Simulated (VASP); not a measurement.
# Al8H in VASP: relaxation of the atoms with PBE

Aim: the relaxation of the atoms of Al8H with PBE.

Everything below comes from runs of VASP 6.6.1. Logs are shortened: lines on timing, memory, paths and dates and some standing lists are left out, and cuts for length are marked.

### Step 1. The cell of the first run

The cell holds a slab with vacuum, 9 atoms: a = 2.854 Å, b = 2.854 Å, c = 31.975 Å, α = 90.00°, β = 90.00°, γ = 120.00°.

### Step 2. Relaxation of the atoms, PBE

INCAR reads:

```
SYSTEM = Al8H
PREC = Accurate
ENCUT = 520
EDIFF = 1E-7
ISMEAR = 0
SIGMA = 0.1
LREAL = .False.
LASPH = .True.
NELM = 60
ALGO = Normal
ISIF = 2
LWAVE = .False.
LCHARG = .False.
LDIPOL = .True.
IDIPOL = 3
DIPOL = 0.5 0.5 0.416
GGA = PE
IBRION = 2
NSW = 50
EDIFFG = -0.025
```

KPOINTS reads:

```
regular mesh
0
Gamma
  9 9 1
  0 0 0
```

POSCAR reads:

```
Al8H
1.0
    2.8535431553      0.0000000000      0.0000000000
   -1.4267715776      2.4712408633      0.0000000000
    0.0000000000      0.0000000000     31.9749291745
Al H
8 1
Selective dynamics
Direct
    0.3333333333      0.6666666667      0.1250980097  F F F
    0.0000000000      0.0000000000      0.1984481219  F F F
    0.6666666667      0.3333333333      0.2717982342  F F F
    0.0000000000      0.0000000000      0.3451483464  F F F
    0.3333333333      0.6666666667      0.4179223923  F F F
    0.0000000000      0.0000000000      0.4916598226  F F F
    0.6666666667      0.3333333333      0.5654146322  F F F
    0.0000000000      0.0000000000      0.6403432221  T T T
    0.0000000000      0.0000000000      0.6878804658  F F T
```

Potentials or basis: VASP PAW PBE potentials, release 64 (Al, H).

On the command line:

```bash
> cat potpaw_PBE.64/Al/POTCAR potpaw_PBE.64/H/POTCAR > POTCAR
> mpirun -np 1 vasp_std > vasp.out
```

OUTCAR:

```text
SYSTEM = Al8H
   PREC = Accurate
   ENCUT = 520
   EDIFF = 1E-7
   ISMEAR = 0
   LREAL = .False.
   LASPH = .True.
   NELM = 60
   ISIF = 2
   GGA = PE
   IBRION = 2
   NSW = 50
   EDIFFG = -0.025

 ion  position               nearest neighbor table
   1  0.333  0.667  0.125-   2 2.87   2 2.87   2 2.87
   2  0.000  0.000  0.198-   1 2.87   1 2.87   1 2.87   3 2.87   3 2.87   3 2.87
   3  0.667  0.333  0.272-   4 2.87   4 2.87   4 2.87   2 2.87   2 2.87   2 2.87
   4  0.000  0.000  0.345-   5 2.85   5 2.85   5 2.85   3 2.87   3 2.87   3 2.87
   5  0.333  0.667  0.418-   4 2.85   4 2.85   4 2.85   6 2.88   6 2.88   6 2.88
   6  0.000  0.000  0.492-   5 2.88   5 2.88   5 2.88   7 2.88   7 2.88   7 2.88
   7  0.667  0.333  0.565-   6 2.88   6 2.88   6 2.88   8 2.91   8 2.91   8 2.91
   8  0.000  0.000  0.640-   9 1.52   7 2.91   7 2.91   7 2.91
   9  0.000  0.000  0.688-   8 1.52

  LATTYP: Found a hexagonal cell.
 ALAT       =     2.8535431553
 C/A-ratio  =    11.2053427736

  Lattice vectors:

 A1 = (   2.8535431553,   0.0000000000,   0.0000000000)
 A2 = (  -1.4267715776,   2.4712408633,   0.0000000000)
 A3 = (   0.0000000000,   0.0000000000,  31.9749291745)

Analysis of symmetry for initial positions (statically):
=====================================================================
 Subroutine PRICEL returns:
 Original cell was already a primitive cell.

 Routine SETGRP: Setting up the symmetry group for a
 hexagonal supercell.

 Subroutine GETGRP returns: Found  6 space group operations
 (whereof  6 operations were pure point group operations)
 out of a pool of 24 trial point group operations.

The static configuration has the point symmetry C_3v.

Analysis of symmetry for dynamics (positions and initial velocities):
=====================================================================
 Subroutine PRICEL returns:
 Original cell was already a primitive cell.

 Routine SETGRP: Setting up the symmetry group for a
 hexagonal supercell.

 Subroutine GETGRP returns: Found  6 space group operations
 (whereof  6 operations were pure point group operations)
 out of a pool of 24 trial point group operations.

The dynamic configuration has the point symmetry C_3v.

Analysis of constrained symmetry for selective dynamics:
=====================================================================
 Subroutine PRICEL returns:
 Original cell was already a primitive cell.

 Routine SETGRP: Setting up the symmetry group for a
 hexagonal supercell.

 Subroutine GETGRP returns: Found  6 space group operations
 (whereof  6 operations were pure point group operations)
 out of a pool of 24 trial point group operations.

The constrained configuration has the point symmetry C_3v.

 Subroutine INISYM returns: Found  6 space group operations
 (whereof  6 operations are pure point group operations),
 and found     1 'primitive' translations

----------------------------------------------------------------------------------------

                                     Primitive cell

  volume of cell :     225.4806

  direct lattice vectors                    reciprocal lattice vectors
     2.853543155  0.000000000  0.000000000     0.350441520  0.202327506  0.000000000
    -1.426771578  2.471240863  0.000000000     0.000000000  0.404655012  0.000000000
     0.000000000  0.000000000 31.974929175     0.000000000  0.000000000  0.031274502

  length of vectors
     2.853543155  2.853543155 31.974929175     0.404655012  0.404655012  0.031274502

  position of ions in fractional coordinates (direct lattice)
     0.333333333  0.666666667  0.125098010
     0.000000000  0.000000000  0.198448122
     0.666666667  0.333333333  0.271798234
     0.000000000  0.000000000  0.345148346
     0.333333333  0.666666667  0.417922392
     0.000000000  0.000000000  0.491659823
     0.666666667  0.333333333  0.565414632
     0.000000000  0.000000000  0.640343222
     0.000000000  0.000000000  0.687880466

  ion indices of the primitive-cell ions
   primitive index   ion index
                 1           1
                 2           2
                 3           3
                 4           4
                 5           5
                 6           6
                 7           7
                 8           8
                 9           9

----------------------------------------------------------------------------------------

 KPOINTS: regular mesh

Automatic generation of k-mesh.
 Grid dimensions read from file:
 generate k-points for:    9    9    1

 Generating k-lattice:

  Cartesian coordinates                     Fractional coordinates (reciprocal lattice)
     0.038937947  0.022480834  0.000000000     0.111111111 -0.000000000  0.000000000
     0.000000000  0.044961668  0.000000000     0.000000000  0.111111111  0.000000000
     0.000000000  0.000000000  0.031274502     0.000000000  0.000000000  1.000000000

  Length of vectors
     0.044961668  0.044961668  0.031274502

  Shift w.r.t. Gamma in fractional coordinates (k-lattice)
     0.000000000  0.000000000  0.000000000

 Subroutine IBZKPT returns following result:
 ===========================================

 Found     12 irreducible k-points:

 Following reciprocal coordinates:
            Coordinates               Weight
  0.000000  0.000000  0.000000      1.000000
  0.111111  0.000000  0.000000      6.000000
  0.222222  0.000000  0.000000      6.000000
  0.333333  0.000000  0.000000      6.000000
  0.444444  0.000000  0.000000      6.000000
  0.111111  0.111111  0.000000      6.000000
  0.222222  0.111111  0.000000     12.000000
  0.333333  0.111111  0.000000     12.000000
  0.444444  0.111111  0.000000      6.000000
  0.222222  0.222222  0.000000      6.000000
  0.333333  0.222222  0.000000     12.000000
  0.333333  0.333333  0.000000      2.000000
   k-points           NKPTS =     12   k-points in BZ     NKDIM =     12   number of bands    NBANDS=     17
   number of dos      NEDOS =    301   number of ions     NIONS =      9
   total plane-waves  NPLWV = 138240
   dimension x,y,z NGX =    24 NGY =   24 NGZ =  240
   dimension x,y,z NGXF=    48 NGYF=   48 NGZF=  480
   ions per type =               8   1
   NGX,Y,Z   is equivalent  to a cutoff of  13.98, 13.98, 12.48 a.u.
   NGXF,Y,Z  is equivalent  to a cutoff of  27.96, 27.96, 24.96 a.u.
 SYSTEM =  Al8H
   PREC   = accura    normal or accurate (medium, high low for compatibility)
   ISTART =      0    job   : 0-new  1-cont  2-samecut
   ICHARG =      2    charge: 1-file 2-atom 10-const
   ISPIN  =      1    spin polarized calculation?
   LNONCOLLINEAR =      F non collinear calculations
   LSORBIT =      F    spin-orbit coupling
   LASPH  =      T    aspherical Exc in radial PAW
   ENCUT  =  520.0 eV  38.22 Ry    6.18 a.u.   5.31  5.31 59.45*2*pi/ulx,y,z
   NELM   =     60;   NELMIN=  2; NELMDL= -5     # of ELM steps
   EDIFF  = 0.1E-06   stopping-criterion for ELM
   LREAL  =      F    real-space projection
   EDIFFG = -.3E-01   stopping-criterion for IOM
   NSW    =     50    number of steps for IOM
   IBRION =      2    ionic relax: 0-MD 1-quasi-New 2-CG
   NFREE  =      1    steps in history (QN), initial steepest desc. (CG)
   ISIF   =      2    stress and relaxation
   ISYM   =      2    0-nonsym 1-usesym 2-fastsym
   POTIM  = 0.5000    time-step for ionic-motion
   TEBEG  =    0.0;   TEEND  =   0.0 temperature during run
   PSTRESS=    0.0 pullay stress
   NELECT =      25.0000    total number of electrons
   NUPDOWN=      -1.0000    fix difference up-down
   EMIN   =  10.00;   EMAX   =-10.00  energy-range for DOS
   EFERMI =   0.00;   METHOD = LEGACY
   ISMEAR =     0;   SIGMA  =   0.10  broadening in eV -4-tet -1-fermi 0-gaus
   EFERMI_NEDOS =   21; number of points for ismear=-14 and -15
   IALGO  =     38    algorithm
   IMIX   =      4    mixing-type and parameters
     AMIX     =   0.40;   BMIX     =  1.00
     AMIX_MAG =   1.60;   BMIX_MAG =  1.00
  volume/ion in A,a.u.               =      25.05       169.07
  Fermi-wavevector in a.u.,A,eV,Ry     =   0.786475  1.486223  8.415795  0.618544
  Thomas-Fermi vector in A             =   1.891021
   LORBIT       =      0    0 simple, 1 ext, 2 COOP (PROOUT), +10 PAW based schemes
   GGA     = PE    functional components
   LHFCALC =     F    Hartree Fock is set to
   AEXX    =    0.0000 exact exchange contribution
   IVDW    =     0    specifies the selected vdW correction
   LEPSILON=     F    determine dielectric tensor
   LRPA    =     F    only Hartree local field effects (RPA)
 conjugate gradient relaxation of ions
 non-spin polarized calculation
 Gauss-broadening in eV      SIGMA  =   0.10
  energy-cutoff  :      520.00
  volume of cell :      225.48
 maximum number of plane-waves:      6109
 NGX is ok and might be reduce to    24

 dipolmoment           0.000000      0.000000     -0.002552 electrons x Angstroem

--------------------------------------- Ionic step        1  -------------------------------------------

 number of electron      25.0000000 magnetization

 Free energy of the ion-electron system (eV)
  ---------------------------------------------------
  ext. energy  EPLUGINS =         0.00000000
  ---------------------------------------------------
  free energy    TOTEN  =       -31.99736928 eV

  energy without entropy =      -31.97382461  energy(sigma->0) =      -31.98559694

------------------------ aborting loop because EDIFF is reached ----------------------------------------

  FORCE on cell =-STRESS in cart. coord.  units (eV):
  Direction    XX          YY          ZZ          XY          YZ          ZX
  --------------------------------------------------------------------------------------
  -------------------------------------------------------------------------------------
  Total       -0.3658644     -0.3658644      1.7895511     -0.0000000     -0.0000000      0.0000000
  in kB       -2.5996907     -2.5996907     12.7158549     -0.0000000     -0.0000000      0.0000000
  external PRESSURE =       2.5054912 kB  Pullay stress =       0.0000000 kB
[... 110 lines left out ...]
  FREE ENERGIE OF THE ION-ELECTRON SYSTEM (eV)
  ---------------------------------------------------
  free  energy   TOTEN  =       -32.0536353360 eV

  energy  without entropy=      -32.0294222088  energy(sigma->0) =      -32.04152877

[... ionic steps 4 to 7 ...]

--------------------------------------- Ionic step        8  -------------------------------------------

 number of electron      24.9999999 magnetization

------------------------ aborting loop because EDIFF is reached ----------------------------------------
[... 81 lines left out ...]
--------------------------------------- Ionic step       10  -------------------------------------------

 number of electron      24.9999999 magnetization

 dipolmoment           0.000000      0.000000      0.071079 electrons x Angstroem

 Free energy of the ion-electron system (eV)
  ---------------------------------------------------
  ext. energy  EPLUGINS =         0.00000000
  ---------------------------------------------------
  free energy    TOTEN  =       -32.05621924 eV

  energy without entropy =      -32.03149994  energy(sigma->0) =      -32.04385959

 E-fermi :   2.6914     XC(G=0):  -6.6702

 val. band max:        2.6469329920   @ k =   0.4444   0.0000   0.0000
 cond. band min:       2.7329625855   @ k =   0.3333   0.2222   0.0000
 fundamental gap:      0.0860295935
 Fermi energy:         2.6914433224

 k-point     1 :       0.0000    0.0000    0.0000
  band No.  band energies     occupation
      1      -8.3760      2.00000
      2      -8.0891      2.00000
      3      -7.6619      2.00000
      4      -6.9830      2.00000
      5      -6.1772      2.00000
      6      -5.1983      2.00000
[... 219 lines left out ...]
      6      -0.2104      2.00000
[... 9 lines left out ...]
     16       2.1733      2.00000
     17       2.3014      2.00000

------------------------ aborting loop because EDIFF is reached ----------------------------------------

 vacuum level on the upper side and lower side of the slab       (xc-potential included)         0.863        -1.009

  FORCE on cell =-STRESS in cart. coord.  units (eV):
  Direction    XX          YY          ZZ          XY          YZ          ZX
  --------------------------------------------------------------------------------------
  -------------------------------------------------------------------------------------
  Total       -0.1890013     -0.1890013      0.4527622     -0.0000000      0.0000000      0.0000000
  in kB       -1.3429698     -1.3429698      3.2171527     -0.0000000      0.0000000      0.0000000
  external PRESSURE =       0.1770711 kB  Pullay stress =       0.0000000 kB
[... 24 lines left out ...]
  FREE ENERGIE OF THE ION-ELECTRON SYSTEM (eV)
  ---------------------------------------------------
  free  energy   TOTEN  =       -32.0562192361 eV

  energy  without entropy=      -32.0314999441  energy(sigma->0) =      -32.04385959

 reached required accuracy - stopping structural energy minimisation

 vacuum level on the upper side and lower side of the slab         8.495         6.593
```

Wall time 15 min (1 thread of Intel Xeon 8481C, shared host); peak memory 0.39 GiB.

Results:

```yaml
Free_energy: -32.0562 eV
Energy_gained_by_relaxing: 6.5 meV/atom
Ionic_steps: 10
```

The path:
```csv
step,energy change (eV),largest force on free atoms (eV/Å),pressure (GPa)
1,0.0000,1.3906,0.25
2,-0.0497,0.4081,-0.21
3,-0.0563,0.0477,-0.11
4,-0.0563,0.0682,-0.11
5,-0.0565,0.0671,-0.11
6,-0.0570,0.0637,-0.09
7,-0.0579,0.0569,-0.06
8,-0.0588,0.0436,0.00
9,-0.0573,0.2087,0.08
10,-0.0588,0.0061,0.02
```

Final structure:
```
CELL_PARAMETERS angstrom
2.85354 0.00000 0.00000
-1.42677 2.47124 0.00000
0.00000 0.00000 31.97493
ATOMIC_POSITIONS crystal
Al 0.33333 0.66667 0.12510
Al 0.00000 0.00000 0.19845
Al 0.66667 0.33333 0.27180
Al 0.00000 0.00000 0.34515
Al 0.33333 0.66667 0.41792
Al 0.00000 0.00000 0.49166
Al 0.66667 0.33333 0.56541
Al 0.00000 0.00000 0.63736
H 0.00000 0.00000 0.68761
```

Caveat: the highest band isn't always empty, so the run may have too few bands.

Follow-up:

There is a warning in the output of the VASP run above:

```
Your highest band is occupied at some k-points! Unless you are
performing a calculation for an insulator or semiconductor, without
unoccupied bands, you have included TOO FEW BANDS!! Please increase
the parameter NBANDS in file INCAR to ensure that the highest band
is unoccupied at all k-points. It is always recommended to include
a few unoccupied bands to accelerate the convergence of
molecular-dynamics runs (even for insulators or semiconductors),
since the presence of unoccupied bands improves wavefunction
prediction and helps to suppress 'band-crossings'.
```

With 17 bands the highest one wasn't always empty. A run without an empty band can't tell whether further states should be occupied, and if they should, its results are off.

So the calculation was run again with this line in the INCAR, all else as before:

```
NBANDS = 24
```

The warning no longer appears.

|  | first run | second run |
| --- | --- | --- |
| energy per atom, σ → 0 (eV) | -3.5604 | -3.5604 |

Here the values hardly move, which could only be known by checking.

Both runs used VASP 6.6.1, the later one in a build with local bug fixes. The second took 11 min on one core of an Intel Xeon Platinum 8259CL, on a shared host.
